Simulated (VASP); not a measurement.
# SrLi2SnS4: excitons from the Bethe-Salpeter equation, part 3 of 4

Wanted: the lowest vertical excitons of SrLi2SnS4 and its absorption. The cell has space group I-42m. The start is a cell from a database of measured crystal structures.

VASP 6.6.1, plane waves and PAW; the level of theory is named at each step.

So far. Step 3 (Ground state): The cell has a gap of 2.46 eV on mesh and path. Spin-orbit coupling is left out, which can shift or reorder these edges. Step 4 (Empty bands): WAVECAR now holds 400 bands for 50 electrons. Its independent-particle dielectric tensor has xx, yy, zz = 6.0, 6.0, 5.7 on this mesh, which isn't tested for convergence in mesh or bands and lacks local fields.

### 5. G0W0

This step: G0W0 on PBE; plane waves and PAW (Sn_d_GW, Sr_sv_GW, S_GW, Li_GW) (VASP 6.6.1).

G0W0 keeps orbitals and screening fixed and shifts each of the lowest NBANDSGW levels once. LWAVE keeps the quasiparticle levels in WAVECAR, and the W files hold the screened interaction for the next step.

INCAR

```
SYSTEM = SrLi2SnS4
PREC = Accurate
ENCUT = 300
ISMEAR = 0
SIGMA = 0.01
LREAL = .FALSE.
GGA = PE
NBANDS = 400
ALGO = EVGW0
NELMGW = 1
ENCUTGW = 100
NOMEGA = 48
PRECFOCK = Fast
NBANDSGW = 40
LWAVE = .TRUE.
LCHARG = .FALSE.
```

POSCAR

```
SrLi2SnS4
1.0
   -3.3295000000      3.3295000000      3.9590000000
    3.3295000000     -3.3295000000      3.9590000000
    3.3295000000      3.3295000000     -3.9590000000
Sn Sr S Li
1 1 4 2
Direct
    0.0000000000      0.0000000000      0.0000000000
    0.5000000000      0.5000000000      0.0000000000
    0.0350192820      0.0350192820      0.4186050150
    0.9649807180      0.3835857329      0.0000000000
    0.6164142671      0.6164142671      0.5813949850
    0.3835857329      0.9649807180      0.0000000000
    0.2500000000      0.7500000000      0.5000000000
    0.7500000000      0.2500000000      0.5000000000
```

KPOINTS

```
Automatic mesh
0
Gamma
4 4 4
0 0 0
```

PAW data sets: Sn_d_GW, Sr_sv_GW, S_GW and Li_GW (PBE family, release 64).

Command:

```console
> mpirun -np 8 vasp_std
```

What it wrote:

```text
[banner, memory and clock lines left out]
running    8 mpi-ranks, on    1 nodes
 distrk:  each k-point on    8 cores,    1 groups
 distr:  one band on    1 cores,    8 groups

 POSCAR found type information on POSCAR SnSrS Li
 POSCAR found :  4 types and       8 ions
 [... a notice as in an earlier step ...]

|                                                                             |
|           W    W    AA    RRRRR   N    N  II  N    N   GGGG   !!!           |
|           W    W   A  A   R    R  NN   N  II  NN   N  G    G  !!!           |
|           W    W  A    A  R    R  N N  N  II  N N  N  G       !!!           |
|           W WW W  AAAAAA  RRRRR   N  N N  II  N  N N  G  GGG   !            |
|           WW  WW  A    A  R   R   N   NN  II  N   NN  G    G                |
|           W    W  A    A  R    R  N    N  II  N    N   GGGG   !!!           |
|                                                                             |
|     The default for ENCUTGWSOFT is different in this version of VASP.       |
|     please manually set ENCUTGWSOFT =100 in the INCAR file.                 |
|                                                                             |

 LDA part: xc-table for (Slater+PW92), standard interpolation
 found WAVECAR, reading the header
 POSCAR, INCAR and KPOINTS ok, starting setup
 FFT: planning ... GRIDC
 FFT: planning ... GRID_SOFT
 FFT: planning ... GRID
 reading WAVECAR
 the WAVECAR file was read successfully
 initial charge from wavefunction
 available memory per node:     31.11 GB, setting MAXMEM to     31852

 The Fermi energy was updated, please check that it is located mid-gap
 values below the HOMO (VB) or above the LUMO (CB) will cause erroneous energies
 E-fermi :   3.5889

 calculate exact exchange contribution
 the WAVEDER file was read successfully
energies w=
    0.000    0.000    1.049    0.000    2.093    0.000    3.130    0.000
    4.156    0.000    5.168    0.000    6.164    0.000    7.144    0.000
    8.105    0.000    9.050    0.000    9.978    0.000   10.890    0.000
   11.790    0.000   12.678    0.000   13.557    0.000   14.430    0.000
   15.300    0.000   16.170    0.000   17.044    0.000   17.924    0.000
   18.815    0.000   19.721    0.000   20.648    0.000   21.599    0.000
   22.581    0.000   23.601    0.000   24.665    0.000   25.783    0.000
   26.964    0.000   28.220    0.000   29.565    0.000   31.016    0.000
   32.594    0.000   34.322    0.000   36.234    0.000   38.368    0.000
   40.774    0.000   43.520    0.000   46.692    0.000   50.409    0.000
   54.837    0.000   60.209    0.000   66.876    0.000   75.373    0.000
   86.574    0.000  102.002    0.000  124.567    0.000  160.615    0.000
 responsefunction array rank=     424
 LDA part: xc-table for (Slater+PW92), standard interpolation

 min. memory requirement per mpi rank    548.6 MB, per node   4388.9 MB

 allocating   6 responsefunctions rank=   424
 shmem allocating  48 responsefunctions rank=   424
 response function shared by NCSHMEM nodes    1
 Doing            6  frequencies on each core in blocks of           48
NQ=   1    0.0000    0.0000    0.0000,
|.........|.........|.........|.........|.........|.........|.........|.........
 performed       1616000 updates of chi_q(r,r)
 total number of BLAS operations       2017.09 Gflops
NQ=   2    0.2500    0.0000    0.0000,
|.........|.........|.........|.........|.........|.........|.........|.........
 performed       4608000 updates of chi_q(r,r)
 total number of BLAS operations       5808.65 Gflops
NQ=   3    0.5000    0.0000    0.0000,
|.........|.........|.........|.........|.........|.........|.........|.........
 performed       7056000 updates of chi_q(r,r)
 total number of BLAS operations       8787.38 Gflops
NQ=   4    0.2500    0.2500    0.0000,
|.........|.........|.........|.........|.........|.........|.........|.........
 performed       9792000 updates of chi_q(r,r)
 total number of BLAS operations      12219.76 Gflops
NQ=   5    0.5000    0.2500    0.0000,
|.........|.........|.........|.........|.........|.........|.........|.........
 performed      13040000 updates of chi_q(r,r)
 total number of BLAS operations      16253.42 Gflops
NQ=   6   -0.2500    0.2500    0.0000,
|.........|.........|.........|.........|.........|.........|.........|.........
 performed      15520000 updates of chi_q(r,r)
 total number of BLAS operations      19523.76 Gflops
NQ=   7    0.5000    0.5000    0.0000,
|.........|.........|.........|.........|.........|.........|.........|.........
 performed      17456000 updates of chi_q(r,r)
 total number of BLAS operations      21903.71 Gflops
NQ=   8    0.2500    0.2500    0.2500,
|.........|.........|.........|.........|.........|.........|.........|.........
 performed      19168000 updates of chi_q(r,r)
 total number of BLAS operations      24095.07 Gflops
NQ=   9   -0.2500    0.2500    0.2500,
|.........|.........|.........|.........|.........|.........|.........|.........
 performed      21648000 updates of chi_q(r,r)
 total number of BLAS operations      27253.62 Gflops
NQ=  10    0.5000    0.5000    0.2500,
|.........|.........|.........|.........|.........|.........|.........|.........
 performed      24128000 updates of chi_q(r,r)
 total number of BLAS operations      30364.85 Gflops
NQ=  11   -0.2500    0.5000    0.2500,
|.........|.........|.........|.........|.........|.........|.........|.........
 performed      27120000 updates of chi_q(r,r)
 total number of BLAS operations      34349.33 Gflops
NQ=  12   -0.2500   -0.2500    0.2500,
|.........|.........|.........|.........|.........|.........|.........|.........
 performed      29088000 updates of chi_q(r,r)
 total number of BLAS operations      36944.51 Gflops
NQ=  13    0.5000    0.5000    0.5000,
|.........|.........|.........|.........|.........|.........|.........|.........
 performed      30704000 updates of chi_q(r,r)
 total number of BLAS operations      39203.34 Gflops
 resolving degeneracies of screened two electron integrals

 calculate QP shifts <psi_nk| G(iteration)W_0 |psi_nk>: iteration 1
 writing wavefunctions
 entering main loop
```

The job ended after 18 min (8 MPI ranks of Intel Xeon 6975P-C (Granite Rapids), shared host; peak memory 4.4 GiB).

Parts of OUTCAR (step 5):

```text
   k-points           NKPTS =     13   k-points in BZ     NKDIM =     64   number of bands    NBANDS=    400

   NELECT =      50.0000    total number of electrons

 E-fermi :   3.5889

 QP shifts <psi_nk| G(iteration)W_0 |psi_nk>: iteration 1
 for sc-GW calculations column KS-energies equals QP-energies in previous step
 and V_xc(KS)=  KS-energies - (<T + V_ion + V_H > + <T+V_H+V_ion>^1  + <V_x>^1)
 k-point   1 :       0.0000    0.0000    0.0000
  band No.  KS-energies  QP-energies   sigma(KS)   V_xc(KS)     V^pw_x(r,r')   Z            occupation Imag(sigma)
    ...
     22       1.4280       0.5457     -12.7236     -11.5455     -14.7743       0.7489       2.0000       0.1755
     23       1.8314       1.0712     -13.8409     -12.8290     -15.7897       0.7514       2.0000       0.1528
     24       1.9665       1.2288     -14.0294     -13.0502     -15.9244       0.7533       2.0000       0.1475
     25       1.9665       1.2288     -14.0294     -13.0502     -15.9244       0.7533       2.0000       0.1475
     26       4.8310       5.4682     -10.7317     -11.5478      -7.3708       0.7808       0.0000      -0.1327
     27       6.2465       6.7381      -8.3233      -8.9435      -4.7979       0.7926       0.0000      -0.1576
     28       6.9022       7.3572      -8.3686      -8.9489      -4.6907       0.7840       0.0000      -0.1781
     29       7.4104       8.0259      -8.7379      -9.5181      -4.9313       0.7889       0.0000      -0.1737
    ...

 k-point   2 :       0.2500    0.0000    0.0000
  band No.  KS-energies  QP-energies   sigma(KS)   V_xc(KS)     V^pw_x(r,r')   Z            occupation Imag(sigma)
    ...
     22       1.1907       0.3388     -13.1976     -12.0563     -15.3151       0.7464       2.0000       0.1793
     23       1.7004       0.8753     -13.4788     -12.3761     -15.5300       0.7483       2.0000       0.1649
     24       1.8533       1.0872     -13.9053     -12.8869     -15.8624       0.7522       2.0000       0.1536
     25       1.8906       1.1346     -13.8294     -12.8258     -15.7348       0.7532       2.0000       0.1500
     26       5.0487       5.7505     -11.1281     -12.0331      -7.7925       0.7755       0.0000      -0.1340
     27       6.3878       6.8998      -8.3368      -8.9842      -4.7198       0.7908       0.0000      -0.1633
     28       6.7923       7.2474      -8.0885      -8.6634      -4.4002       0.7917       0.0000      -0.1673
     29       7.1795       7.7871      -9.0343      -9.8058      -5.1926       0.7875       0.0000      -0.1750
    ...

[... 7 parts as in an earlier step ...]

[... 8 further parts left out ...]
```

Numbers from this step:

```yaml
quasiparticle_gap_on_the_mesh: 3.889 eV
smallest_direct_quasiparticle_gap_on_the_mesh: 3.925 eV
gap_of_the_starting_orbitals_on_the_mesh: 2.463 eV
```

GW takes the gap from 2.463 to 3.889 eV. Spin-orbit coupling is left out. The value holds for 400 bands, ENCUTGW = 100 eV and this mesh, and isn't shown to be converged in them.

### 6. BSE, Tamm-Dancoff

This step: BSE on G0W0 on PBE; plane waves and PAW (Sn_d_GW, Sr_sv_GW, S_GW, Li_GW) (VASP 6.6.1).

The Bethe-Salpeter equation adds the screened attraction of electron and hole to the quasiparticle pairs; ANTIRES = 0 leaves out the coupling to antiresonant pairs.

INCAR

```
SYSTEM = SrLi2SnS4
PREC = Accurate
ENCUT = 300
ISMEAR = 0
SIGMA = 0.01
LREAL = .FALSE.
GGA = PE
NBANDS = 400
ALGO = BSE
NBANDSO = 4
NBANDSV = 4
OMEGAMAX = 25
NEDOS = 1000
CSHIFT = 0.1
PRECFOCK = Fast
LWAVE = .FALSE.
LCHARG = .FALSE.
ENCUTGW = 100
ANTIRES = 0
```

POSCAR is that of step 5.

KPOINTS is that of step 5.

Command:

```console
> mpirun -np 8 vasp_std
```

What it wrote:

```text
[banner, memory and clock lines left out]
running    8 mpi-ranks, on    1 nodes
 distrk:  each k-point on    8 cores,    1 groups
 distr:  one band on    1 cores,    8 groups

 POSCAR found type information on POSCAR SnSrS Li
 POSCAR found :  4 types and       8 ions
|                                                                             |
|           W    W    AA    RRRRR   N    N  II  N    N   GGGG   !!!           |
|           W    W   A  A   R    R  NN   N  II  NN   N  G    G  !!!           |
|           W    W  A    A  R    R  N N  N  II  N N  N  G       !!!           |
|           W WW W  AAAAAA  RRRRR   N  N N  II  N  N N  G  GGG   !            |
|           WW  WW  A    A  R   R   N   NN  II  N   NN  G    G                |
|           W    W  A    A  R    R  N    N  II  N    N   GGGG   !!!           |
|                                                                             |
|     For optimal performance we recommend to set                             |
|       NCORE = 2 up to number-of-cores-per-socket                            |
|     NCORE specifies how many cores store one orbital (NPAR=cpu/NCORE).      |
|     This setting can greatly improve the performance of VASP for DFT.       |
|     The default, NCORE=1 might be grossly inefficient on modern             |
|     multi-core architectures or massively parallel machines. Do your [...]  |
|     Unfortunately you need to use the default for GW and RPA                |
|     calculations (for HF NCORE is supported but not extensively tested      |
|     yet).                                                                   |
|                                                                             |

|                                                                             |
|           W    W    AA    RRRRR   N    N  II  N    N   GGGG   !!!           |
|           W    W   A  A   R    R  NN   N  II  NN   N  G    G  !!!           |
|           W    W  A    A  R    R  N N  N  II  N N  N  G       !!!           |
|           W WW W  AAAAAA  RRRRR   N  N N  II  N  N N  G  GGG   !            |
|           WW  WW  A    A  R   R   N   NN  II  N   NN  G    G                |
|           W    W  A    A  R    R  N    N  II  N    N   GGGG   !!!           |
|                                                                             |
|     The default for ENCUTGWSOFT is different in this version of VASP.       |
|     please manually set ENCUTGWSOFT =100 in the INCAR file.                 |
|                                                                             |

 LDA part: xc-table for (Slater+PW92), standard interpolation
 found WAVECAR, reading the header
 POSCAR, INCAR and KPOINTS ok, starting setup
 FFT: planning ... GRIDC
 FFT: planning ... GRID_SOFT
 FFT: planning ... GRID
 reading WAVECAR
 the WAVECAR file was read successfully
 initial charge from wavefunction
 available memory per node:     32.03 GB, setting MAXMEM to     32797

 The Fermi energy was updated, please check that it is located mid-gap
 values below the HOMO (VB) or above the LUMO (CB) will cause erroneous energies
 E-fermi :   3.5239

 the WAVEDER file was read successfully
 responsefunction array rank=     424

 min. memory requirement per mpi rank    322.0 MB, per node   2575.7 MB

 Doing            0  frequencies on each core in blocks of            0
 Found all WFULLXXXX.tmp files
 reading now WFULL0001.tmp
 reading now WFULL0002.tmp
 reading now WFULL0003.tmp
 reading now WFULL0004.tmp
 reading now WFULL0005.tmp
 reading now WFULL0006.tmp
 reading now WFULL0007.tmp
 reading now WFULL0008.tmp
 reading now WFULL0009.tmp
 reading now WFULL0010.tmp
 reading now WFULL0011.tmp
 reading now WFULL0012.tmp
 reading now WFULL0013.tmp
 parallelization over k-points
 Using distributed matrix
 Using distributed eigensolver
 allocating two-electron 4 orbital integral table    4    4    4    4
 BSE setting up matrix
 available memory per node:     31.72 GB, setting MAXMEM to     32478
 Calculate matrix elements of the BSE Hamiltonian:
 Workload is divided into blocks of two-electron 4 orbital integrals computed in
  parallel.
 Each block/integral has dimensions  of (   4,   4,   4,   4) orbitals
 Total number of blocks/integrals:                 2080
 Number of spins:                                     1
 Number of kpoints:                                  64
 Spin channel:                                        1
  Number of blocks of unoccupied bands:               1
  Number of blocks of occupied bands:                 1
 Number of rows/columns of blocks:                   64

                                                        Time (sec)
               Integrals                 Ranks       Real         CPU
  [         1 -        512/      2080]     8         2.00        0.00
  [       513 -       1024/      2080]     8         4.06        0.00
  [      1025 -       1536/      2080]     8         6.05        0.00
  [      1537 -       2048/      2080]     8         8.11        0.00
  [      2049 -       2080/      2080]     8         8.33        0.00

 BSE redistributing all elements
 BSE diagonalizing matrix PDSYEVX_ZHEEVX_DESC
 BSE calculating oscillator strength
```

Wall time 12 s (8 MPI ranks); peak memory 4.2 GiB; 90 s of CPU time.

From OUTCAR (step 6):

```text
   NELECT =      50.0000    total number of electrons

 E-fermi :   3.5239

[... 8 parts as in an earlier step ...]

[... 2 further parts left out ...]
```

Numbers from this step:

```
lowest excitation : 3.513 eV
```

The imaginary dielectric function has structure finer than the step of the table below, so its rows give means over 0.5 eV, whole bins alone (the curve runs from 0 to 25 eV). Peaks (eV: height): xx 4.25: 6.69, 5.63: 4.99; zz 4.00: 5.09, 5.56: 6.62.

From 4 filled and 4 empty bands alone, without any pair above OMEGAMAX = 25 eV, so strength is missing wherever others contribute; lines are broadened by CSHIFT, which also makes the tail under the first line. Imaginary dielectric function against photon energy; means over each step:

```csv
photon energy (eV),xx,zz
0.5,0.00643,0.00528
1.0,0.0138,0.0114
1.5,0.0236,0.0193
2.0,0.0385,0.0315
2.5,0.0654,0.0536
3.0,0.130,0.108
3.5,0.498,0.395
4.0,3.43,3.32
4.5,4.47,1.90
5.0,2.87,1.42
5.5,4.05,5.20
6.0,4.05,4.32
6.5,2.46,2.65
7.0,0.926,1.09
7.5,0.259,0.261
8.0,0.0779,0.0802
8.5,0.0459,0.0463
9.0,0.0311,0.0309
9.5,0.0227,0.0223
10.0,0.0173,0.0168
10.5,0.0136,0.0132
11.0,0.0109,0.0105
11.5,0.00900,0.00864
12.0,0.00753,0.00719
12.5,0.00636,0.00605
13.0,0.00543,0.00514
13.5,0.00469,0.00446
14.0,0.00410,0.00385
14.5,0.00359,0.00339
15.0,0.00319,0.00299
15.5,0.00282,0.00264
16.0,0.00251,0.00234
16.5,0.00225,0.00211
17.0,0.00203,0.00190
17.5,0.00184,0.00171
18.0,0.00167,0.00155
18.5,0.00152,0.00142
19.0,0.00138,0.00129
19.5,0.00126,0.00119
20.0,0.00116,0.00109
20.5,0.00108,1.0e-3
21.0,1.0e-3,9.1e-4
21.5,9.0e-4,8.6e-4
22.0,8.5e-4,8.0e-4
22.5,8.0e-4,7.3e-4
23.0,7.3e-4,7.0e-4
23.5,7.0e-4,6.3e-4
24.0,6.3e-4,6.0e-4
```

Some of the lowest 40 states alone, with states under 2.5 meV apart joined, scaled to the strongest line shown. Lines of the exciton spectrum (strongest = 100):

```csv
position (eV),lines merged,oscillator strength
3.513,1,0.0
3.848,2,40
3.915,1,0.0
3.971,3,55
4.044,1,0.0
4.102,2,1.7
4.110,2,3.1
4.119,1,19
4.146,1,7.7
4.149,1,0.0
4.168,1,0.0
4.175,2,8.4
4.187,1,0.0
4.200,1,0.0
4.208,2,100
4.228,2,19
4.233,1,0.2
4.249,1,0.0
4.253,1,0.0
4.256,2,2.8
4.261,3,5.1
```

The lowest excitation lies at 3.513 eV, -412 meV against the direct gap of these orbitals, a distance that this coarse mesh makes far too large. It is dark; the first state with over 2 % of the strongest strength among the lowest 40 lies at 3.848 eV. Peak heights aren't converged with the mesh, least of all at the onset.

### Rerun on a finer frequency grid

One setting of the run of step 5 needs a second look, although the log doesn't warn of it: the frequency grid. NOMEGA = 48 has to cover frequencies up to 161 eV, and near 10 eV its points are 0.91 eV apart. Unless CSHIFT is set, fewer frequencies also mean a wider broadening of the response, and a wide broadening shifts the quasiparticle levels.

The cure is more frequencies, with the end of the grid's dense part (OMEGAMAX) set by hand. CSHIFT is fixed as well, or the broadening would change with every grid. After a fresh ground state and empty bands, the GW step runs with these changes:

```diff
-NOMEGA = 48
+NOMEGA = 384
+MAXMEM = 1400
+OMEGAMAX = 30
+CSHIFT = 0.2
```

MAXMEM only caps each rank's memory. All runs of the test:

| run | NOMEGA | OMEGAMAX (eV) | CSHIFT (eV) | spacing near 10 eV (eV) | gap (eV) | wall time |
| --- | --- | --- | --- | --- | --- | --- |
| first run | 48 | default | default | 0.91 | 3.889 | 18 min |
| the same again | 48 | default | default | 0.91 | 3.889 | 8.5 min |
| test | 192 | 30 | 0.4 | 0.29 | 3.865 | 9.8 min |
| test | 192 | 30 | 0.2 | 0.29 | 3.854 | 10 min |
| rerun | 384 | 30 | 0.2 | 0.14 | 3.856 | 11 min |

Doubling the grid from 192 to 384 points moves the gap by 2 meV. Halving the broadening from 0.4 to 0.2 eV moves it by 11 meV. That leaves about 0.02 eV of doubt from the frequency integration. The first run was on 8 MPI ranks of Intel Xeon 6975P-C (Granite Rapids), shared host. The new runs used another build of VASP 6.6.1, on 16 MPI ranks of AMD EPYC (Zen 5) in a virtual machine, shared host.

The Bethe-Salpeter steps read the quasiparticle levels and the screening, so they were run again on the new ones:

| step | lowest excitation, first (eV) | rerun (eV) | below the direct gap, first (eV) | below it, rerun (eV) | wall time |
| --- | --- | --- | --- | --- | --- |
| BSE, Tamm-Dancoff | 3.513 | 3.481 | 0.412 | 0.411 | 12 s → 7.3 s |
| BSE, full coupling | 3.513 | 3.481 | 0.412 | 0.411 | 16 s → 9.7 s |

The quasiparticle gap on this mesh is 3.86 eV, not 3.89 eV: the first grid put it 0.03 eV too high. The GW correction to the starting gap is +1.39 eV in place of +1.43 eV. The smallest direct gap goes from 3.92 to 3.89 eV. Any other number above that rests on the quasiparticle levels is still that of the coarse grid. Convergence in the bands, the response cutoff and the k mesh is a separate matter, which this test doesn't settle.

(Continued in part 4 of 4.)

[Lines on the potential files, build, host, timing and source positions are cut from VASP's logs without a mark.]

[Logs are printed without paths, hosts, clocks, repeated set-up lines and the standing remarks that a program may print on its own settings, such as how far it seeks lower states.]

[Hosts, paths, dates, database ids (printed as entryN), source tags and the programs' standing remarks are cut or masked in the printed files.]

[Pressures printed for these runs are not shown converged in the cutoff: they can be off by several GPa and have the wrong sign.]

[In band tables of VASP the shares of atoms and orbitals are scaled to a sum of 1 inside the atoms' spheres.]
